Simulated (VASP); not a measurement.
# Nd in VASP: single point with PBE

Aim: the single point of Nd with PBE.

Everything below comes from runs of VASP 6.6.1. Logs are shortened: lines on timing, memory, paths and dates and some standing lists are left out, and cuts for length are marked.

## 1. The cell of the first run

The cell holds a cluster in a box, 1 atom: a = 8.960 Å, b = 9.498 Å, c = 8.512 Å, α = 90.00°, β = 90.00°, γ = 90.00°.

## 2. Single point, PBE

INCAR

```
ALGO = Normal
EDIFF = 1E-6
ENCUT = 520
GGA = PE
GGA_COMPAT = False
ISIF = 2
ISMEAR = -1
LASPH = True
LCHARG = True
LELF = True
LMAXMIX = 6
LREAL = False
LVHAR = True
LWAVE = False
NBANDS = 13
NELM = 200
PREC = Accurate
SIGMA = 0.1
```

KPOINTS

```
k-points
0
Gamma
  1 1 1
```

POSCAR

```
Nd
1.0
    8.9600000000      0.0000000000      0.0000000000
    0.0000000000      9.4980000000      0.0000000000
    0.0000000000      0.0000000000      8.5120000000
Nd
1
Direct
    0.5100000000      0.5200000000      0.4900000000
```

Potentials or basis: VASP PAW PBE potentials, release 64 (Nd).

The run is started by

```
$ cat potpaw_PBE.64/Nd/POTCAR > POTCAR
$ mpirun -np 1 vasp_gam > vasp.out
```

OUTCAR:

```text
EDIFF = 1E-6
   ENCUT = 520
   GGA = PE
   ISIF = 2
   ISMEAR = -1
   LASPH = True
   LREAL = False
   NELM = 200
   PREC = Accurate

 ion  position               nearest neighbor table
   1  0.510  0.520  0.490-

  LATTYP: Found a simple orthorhombic cell.
 ALAT       =     8.5120000000
 B/A-ratio  =     1.0526315789
 C/A-ratio  =     1.1158364662

  Lattice vectors:

 A1 = (   0.0000000000,   0.0000000000,   8.5120000000)
 A2 = (   8.9600000000,   0.0000000000,   0.0000000000)
 A3 = (   0.0000000000,   9.4980000000,   0.0000000000)

Analysis of symmetry for initial positions (statically):
=====================================================================
 Subroutine PRICEL returns:
 Original cell was already a primitive cell.

 Routine SETGRP: Setting up the symmetry group for a
 simple orthorhombic supercell.

 Subroutine GETGRP returns: Found  8 space group operations
 (whereof  1 operations were pure point group operations)
 out of a pool of  8 trial point group operations.

The static configuration has the point symmetry C_1 .
 The point group associated with its full space group is D_2h.

Analysis of symmetry for dynamics (positions and initial velocities):
=====================================================================
 Subroutine PRICEL returns:
 Original cell was already a primitive cell.

 Routine SETGRP: Setting up the symmetry group for a
 simple orthorhombic supercell.

 Subroutine GETGRP returns: Found  8 space group operations
 (whereof  1 operations were pure point group operations)
 out of a pool of  8 trial point group operations.

The dynamic configuration has the point symmetry C_1 .
 The point group associated with its full space group is D_2h.

 Subroutine INISYM returns: Found  8 space group operations
 (whereof  1 operations are pure point group operations),
 and found     1 'primitive' translations

----------------------------------------------------------------------------------------

                                     Primitive cell

  volume of cell :     724.3889

  direct lattice vectors                    reciprocal lattice vectors
     8.960000000  0.000000000  0.000000000     0.111607143  0.000000000  0.000000000
     0.000000000  9.498000000  0.000000000     0.000000000  0.105285323  0.000000000
     0.000000000  0.000000000  8.512000000     0.000000000  0.000000000  0.117481203

  length of vectors
     8.960000000  9.498000000  8.512000000     0.111607143  0.105285323  0.117481203

  position of ions in fractional coordinates (direct lattice)
     0.510000000  0.520000000  0.490000000

  ion indices of the primitive-cell ions
   primitive index   ion index
                 1           1

----------------------------------------------------------------------------------------

 KPOINTS: k-points

Automatic generation of k-mesh.
 Grid dimensions read from file:
 generate k-points for:    1    1    1

 Generating k-lattice:

  Cartesian coordinates                     Fractional coordinates (reciprocal lattice)
     0.111607143  0.000000000  0.000000000     1.000000000  0.000000000  0.000000000
     0.000000000  0.105285323  0.000000000     0.000000000  1.000000000  0.000000000
     0.000000000  0.000000000  0.117481203     0.000000000  0.000000000  1.000000000

  Length of vectors
     0.111607143  0.105285323  0.117481203

  Shift w.r.t. Gamma in fractional coordinates (k-lattice)
     0.000000000  0.000000000  0.000000000

 Subroutine IBZKPT returns following result:
 ===========================================

 Found      1 irreducible k-points:

 Following reciprocal coordinates:
            Coordinates               Weight
  0.000000  0.000000  0.000000      1.000000
   k-points           NKPTS =      1   k-points in BZ     NKDIM =      1   number of bands    NBANDS=     13
   number of dos      NEDOS =    301   number of ions     NIONS =      1
   total plane-waves  NPLWV = 322560
   dimension x,y,z NGX =    70 NGY =   72 NGZ =   64
   dimension x,y,z NGXF=   140 NGYF=  144 NGZF=  128
   ions per type =               1
   NGX,Y,Z   is equivalent  to a cutoff of  12.99, 12.60, 12.50 a.u.
   NGXF,Y,Z  is equivalent  to a cutoff of  25.98, 25.20, 25.00 a.u.
 SYSTEM =  unknown system
   PREC   = accura    normal or accurate (medium, high low for compatibility)
   ISTART =      0    job   : 0-new  1-cont  2-samecut
   ICHARG =      2    charge: 1-file 2-atom 10-const
   ISPIN  =      1    spin polarized calculation?
   LNONCOLLINEAR =      F non collinear calculations
   LSORBIT =      F    spin-orbit coupling
   LASPH  =      T    aspherical Exc in radial PAW
   ENCUT  =  520.0 eV  38.22 Ry    6.18 a.u.  16.66 17.66 15.83*2*pi/ulx,y,z
   NELM   =    200;   NELMIN=  2; NELMDL= -5     # of ELM steps
   EDIFF  = 0.1E-05   stopping-criterion for ELM
   LREAL  =      F    real-space projection
   EDIFFG = 0.1E-04   stopping-criterion for IOM
   NSW    =      0    number of steps for IOM
   IBRION =     -1    ionic relax: 0-MD 1-quasi-New 2-CG
   NFREE  =      0    steps in history (QN), initial steepest desc. (CG)
   ISIF   =      2    stress and relaxation
   ISYM   =      2    0-nonsym 1-usesym 2-fastsym
   POTIM  = 0.5000    time-step for ionic-motion
   TEBEG  =    0.0;   TEEND  =   0.0 temperature during run
   PSTRESS=    0.0 pullay stress
   NELECT =      14.0000    total number of electrons
   NUPDOWN=      -1.0000    fix difference up-down
   EMIN   =  10.00;   EMAX   =-10.00  energy-range for DOS
   EFERMI =   0.00;   METHOD = LEGACY
   ISMEAR =    -1;   SIGMA  =   0.10  broadening in eV -4-tet -1-fermi 0-gaus
   EFERMI_NEDOS =   21; number of points for ismear=-14 and -15
   IALGO  =     38    algorithm
   IMIX   =      4    mixing-type and parameters
     AMIX     =   0.40;   BMIX     =  1.00
     AMIX_MAG =   1.60;   BMIX_MAG =  1.00
  volume/ion in A,a.u.               =     724.39      4888.42
  Fermi-wavevector in a.u.,A,eV,Ry     =   0.439333  0.830219  2.626105  0.193013
  Thomas-Fermi vector in A             =   1.413353
   LORBIT       =      0    0 simple, 1 ext, 2 COOP (PROOUT), +10 PAW based schemes
   GGA     = PE    functional components
   LHFCALC =     F    Hartree Fock is set to
   AEXX    =    0.0000 exact exchange contribution
   IVDW    =     0    specifies the selected vdW correction
   LEPSILON=     F    determine dielectric tensor
   LRPA    =     F    only Hartree local field effects (RPA)
 non-spin polarized calculation
  energy-cutoff  :      520.00
  volume of cell :      724.39
 maximum number of plane-waves:      9735
 NGX is ok and might be reduce to    70
   NGX = 33   NGY = 35   NGZ = 31

 number of electron      14.0000000 magnetization

 Free energy of the ion-electron system (eV)
  ---------------------------------------------------
  ext. energy  EPLUGINS =         0.00000000
  ---------------------------------------------------
  free energy    TOTEN  =        -1.43472951 eV

  energy without entropy =       -0.56208172  energy(sigma->0) =       -0.99840562

 E-fermi :  -1.9947     XC(G=0):  -2.0310

 val. band max:       -3.1874135011   @ k =   0.0000   0.0000   0.0000
 cond. band min:      -1.9020361902   @ k =   0.0000   0.0000   0.0000
 fundamental gap:      1.2853773108
 Fermi energy:        -1.9947244205

 k-point     1 :       0.0000    0.0000    0.0000
  band No.  band energies     occupation
      1     -40.5304      2.00000
      2     -22.1071      2.00000
      3     -22.0819      2.00000
      4     -22.0691      2.00000
      5      -3.1874      1.99999
      6      -1.9020      0.56712
      7      -1.9014      0.56466
      8      -1.9010      0.56308
      9      -1.8990      0.55466
     10      -1.8976      0.54936
     11      -1.8971      0.54742
     12      -1.8921      0.52779
     13      -1.7247      0.12593

------------------------ aborting loop because EDIFF is reached ----------------------------------------

  FORCE on cell =-STRESS in cart. coord.  units (eV):
  Direction    XX          YY          ZZ          XY          YZ          ZX
  --------------------------------------------------------------------------------------
  -------------------------------------------------------------------------------------
  Total       -0.4586974     -0.3527946     -0.7515365      0.0000000      0.0000000     -0.0000000
  in kB       -1.0145304     -0.7802984     -1.6622213      0.0000000      0.0000000     -0.0000000
  external PRESSURE =      -1.1523501 kB  Pullay stress =       0.0000000 kB

 VOLUME and BASIS-vectors are now :
 -----------------------------------------------------------------------------
  energy-cutoff  :      520.00
  volume of cell :      724.39
      direct lattice vectors                 reciprocal lattice vectors
     8.960000000  0.000000000  0.000000000     0.111607143  0.000000000  0.000000000
     0.000000000  9.498000000  0.000000000     0.000000000  0.105285323  0.000000000
     0.000000000  0.000000000  8.512000000     0.000000000  0.000000000  0.117481203

 POSITION                                       TOTAL-FORCE (eV/Angst)
 -----------------------------------------------------------------------------------
      4.56960      4.93896      4.17088         0.000000      0.000000      0.000000
 -----------------------------------------------------------------------------------
    total drift:                                0.000004      0.000009      0.000003

  FREE ENERGIE OF THE ION-ELECTRON SYSTEM (eV)
  ---------------------------------------------------
  free  energy   TOTEN  =        -1.4347295119 eV

  energy  without entropy=       -0.5620817218  energy(sigma->0) =       -0.99840562
```

Run time: 6.9 min. Hardware: 1 thread of Intel Xeon Platinum 8375C at 2.90GHz (Ice Lake), shared host; peak memory 0.65 GiB.

What came out:

```
Free energy                     : -1.4347 eV
Gap between the frontier levels : zero (filled and empty bands touch)
```

Levels at points of the mesh, in eV from the Fermi level:
| k point | band 2 | band 3 | band 4 | band 5 | band 6 | band 7 | band 8 | band 9 |
| --- | --- | --- | --- | --- | --- | --- | --- | --- |
| (0.00, 0.00, 0.00) | -20.11 | -20.09 | -20.07 | -1.19 | 0.09 | 0.09 | 0.09 | 0.10 |

Caveat: spin-orbit coupling is left out, which moves the levels of the heavy elements. Spin polarisation is off, so any magnetic state and its effect on volume and gap are missing.

A second look at the settings:

The output of the VASP run above holds a warning:

```
Your highest band is occupied at some k-points! Unless you are
performing a calculation for an insulator or semiconductor, without
unoccupied bands, you have included TOO FEW BANDS!! Please increase
the parameter NBANDS in file INCAR to ensure that the highest band
is unoccupied at all k-points. It is always recommended to include
a few unoccupied bands to accelerate the convergence of
molecular-dynamics runs (even for insulators or semiconductors),
since the presence of unoccupied bands improves wavefunction
prediction and helps to suppress 'band-crossings'.
```

With 13 bands the highest one wasn't always empty. A run without an empty band can't tell whether further states should be occupied, and if they should, its results are off.

The run was repeated with this line in the INCAR, all else as before:

```
NBANDS = 19
```

The warning no longer appears.

|  | first run | second run |
| --- | --- | --- |
| energy per atom, σ → 0 (eV) | -0.9984 | -1.0006 |

With the change the energy per atom falls by 0.0022 eV. As far as this setting goes, the second run's values are the better ones. The other settings and the input cell are as before, and weren't tested.

Both runs used VASP 6.6.1, the later one in a build with local bug fixes that don't change this comparison. The second took 106 s on one core of an Intel Xeon 6975P-C, on a shared host.
